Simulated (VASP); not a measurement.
A run of VASP 6.6.1 is set up as follows.

Contents of INCAR:

```
  PREC = Accurate
  ENCUT = 600
  EDIFF = 1E-6
  ISMEAR = 0
  SIGMA = 0.2
  LREAL = F
  LASPH = T
  NELM = 100
  ALGO = Normal
  ISIF = 3
  LWAVE = F
  LCHARG = F
  GGA = PE
  IBRION = 2
  NSW = 80
  EDIFFG = -0.025
```

KPOINTS

```
Automatic mesh
0
Gamma
  8 4 2
```

File POSCAR:

```
Se
1.0
   -0.0149089880     -0.0547354070     -2.7167020305
   -0.0042929023     -5.3771564848     -0.1117985788
  -10.8504641944     -0.0085858046     -0.0609040385
Se
6
Direct
    0.0095104848      1.0167156962      0.5052137284
   -0.0268101242     -0.0047076136     -0.0053703166
   -0.0178700796      0.5030848703      1.0042008539
    1.0008646177      0.4844150862      0.4890802144
    1.0075637287      1.0159717331      0.7598186009
    1.0267413727      0.9845202277      0.2470569189
```

Potentials or basis: VASP PAW PBE potentials, release 64 (Se).

Run with:

```bash
$ cat potpaw_PBE.64/Se/POTCAR > POTCAR
$ mpirun -np 1 vasp_std > vasp.out
```

Q: Estimate the relaxed volume.

A: 27.00 Å³/atom.

Q: What does it give for the space group after relaxing (to 0.05 Å)?

A: Pm (No. 6).

Q: Predict the relaxed cell.

A: a = 2.718 Å, b = 5.463 Å, c = 10.911 Å, α = 90.28°, β = 90.04°, γ = 90.06°.

Stress tensor (GPa, compression positive):
```
-0.06  0.01  0.01
 0.01  0.03  0.01
 0.01  0.01 -0.07
```

The PBE cell relaxation behind this (6 atoms in its input) took 30 min on one MPI rank of Intel Xeon 6975P-C (Granite Rapids). The host was shared with other jobs, which can slow a run.

Follow-up:

The output of the VASP run above holds a warning:

```
Your highest band is occupied at some k-points! Unless you are
performing a calculation for an insulator or semiconductor, without
unoccupied bands, you have included TOO FEW BANDS!! Please increase
the parameter NBANDS in file INCAR to ensure that the highest band
is unoccupied at all k-points. It is always recommended to include
a few unoccupied bands to accelerate the convergence of
molecular-dynamics runs (even for insulators or semiconductors),
since the presence of unoccupied bands improves wavefunction
prediction and helps to suppress 'band-crossings'.
```

With 22 bands the highest one wasn't always empty. A run without an empty band can't tell whether further states should be occupied, and if they should, its results are off.

So the calculation was run again with this line in the INCAR, all else as before:

```
NBANDS = 31
```

The warning no longer appears.

|  | first run | second run |
| --- | --- | --- |
| relaxed volume per atom (Å³) | 27.00 | 27.00 |
| relaxed length of the first cell vector (Å) | 2.718 | 2.714 |
| relaxed length of the second cell vector (Å) | 5.463 | 5.466 |
| relaxed length of the third cell vector (Å) | 10.911 | 10.923 |

Here the values hardly move, which could only be known by checking.

Both runs used VASP 6.6.1, the later one in a build with local bug fixes. The second took 62 min on one core of an Intel Xeon Platinum 8375C, on a shared host.
